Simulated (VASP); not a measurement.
Runs of VASP 6.6.1 on NbPdSe3. The structure is that of space group Pm-3m (No. 221), or close to it. The cells are those of the table. The cell was generated, and may not be a known phase.

```csv
task,cell,k mesh,cutoff (eV),gap on the mesh (eV),pressure (GPa),relaxed volume (Å³/atom)
relaxation of cell and atoms,"relaxed from a = 4.825 Å, 5 atoms",8 × 8 × 8,600,-,0.0,22.54
single point,"a = 4.694 Å, 5 atoms",4 × 4 × 4,520,none,(a),-
relaxation of cell and atoms,"relaxed from a = 4.694 Å, 5 atoms",4 × 4 × 4,600,-,0.0,22.48
single point,"a = 4.830 Å, 5 atoms",8 × 8 × 8,520,none,0.0,-
single point,"a = 4.825 Å, 5 atoms",4 × 4 × 4,520,none,0.0,-
```

Alike in all rows: level PBE; potentials or basis VASP PAW PBE potentials, release 64 (Nb_sv, Pd, Se); no spin polarisation; smearing gaussian 0.1 eV.

**Question.** Fill in the values left out.

**Answer.** (a) 8.4.

Caveats: the highest band isn't always empty, so the run may have too few bands (at least some runs); the cell stands under pressure (at least some runs).

A k mesh can miss the band edges, and the runs leave out spin-orbit coupling on Nb, Pd, Se.

A gap of «none» marks levels without a gap at the run's occupations.

Wall times with 5 atoms in the input: PBE single point (3 runs), 38 s to 2.7 min each; PBE cell relaxation (2 runs), 5 to 9 min each. They ran on one MPI rank of Intel Xeon 8259CL. Launch command: `mpirun -np 1 vasp_std > vasp.out`. Each time covers all that its run computed. The hosts were shared with other jobs.

Checking the settings:

There is a warning in the output of one of the VASP runs behind these results (NbPdSe3, PBE, 4×4×4 mesh):

```
Your highest band is occupied at some k-points! Unless you are
performing a calculation for an insulator or semiconductor, without
unoccupied bands, you have included TOO FEW BANDS!! Please increase
the parameter NBANDS in file INCAR to ensure that the highest band
is unoccupied at all k-points. It is always recommended to include
a few unoccupied bands to accelerate the convergence of
molecular-dynamics runs (even for insulators or semiconductors),
since the presence of unoccupied bands improves wavefunction
prediction and helps to suppress 'band-crossings'.
```

With 24 bands the highest one wasn't always empty. A run without an empty band can't tell whether further states should be occupied, and if they should, its results are off.

The run was repeated with this line in the INCAR, and nothing else changed:

```
NBANDS = 34
```

The warning no longer appears.

|  | first run | second run |
| --- | --- | --- |
| energy per atom, σ → 0 (eV) | -4.5710 | -4.5736 |
| relaxed volume per atom (Å³) | 22.48 | 22.46 |

With the change the energy per atom falls by 0.0026 eV. As far as this setting goes, the second run's values are the better ones. The other settings and the input cell are as before, and weren't tested.

Both runs used VASP 6.6.1, the later one in a build with local bug fixes that don't change this comparison. The second took 148 s on one core of an Intel Xeon Platinum 8375C, on a shared host.
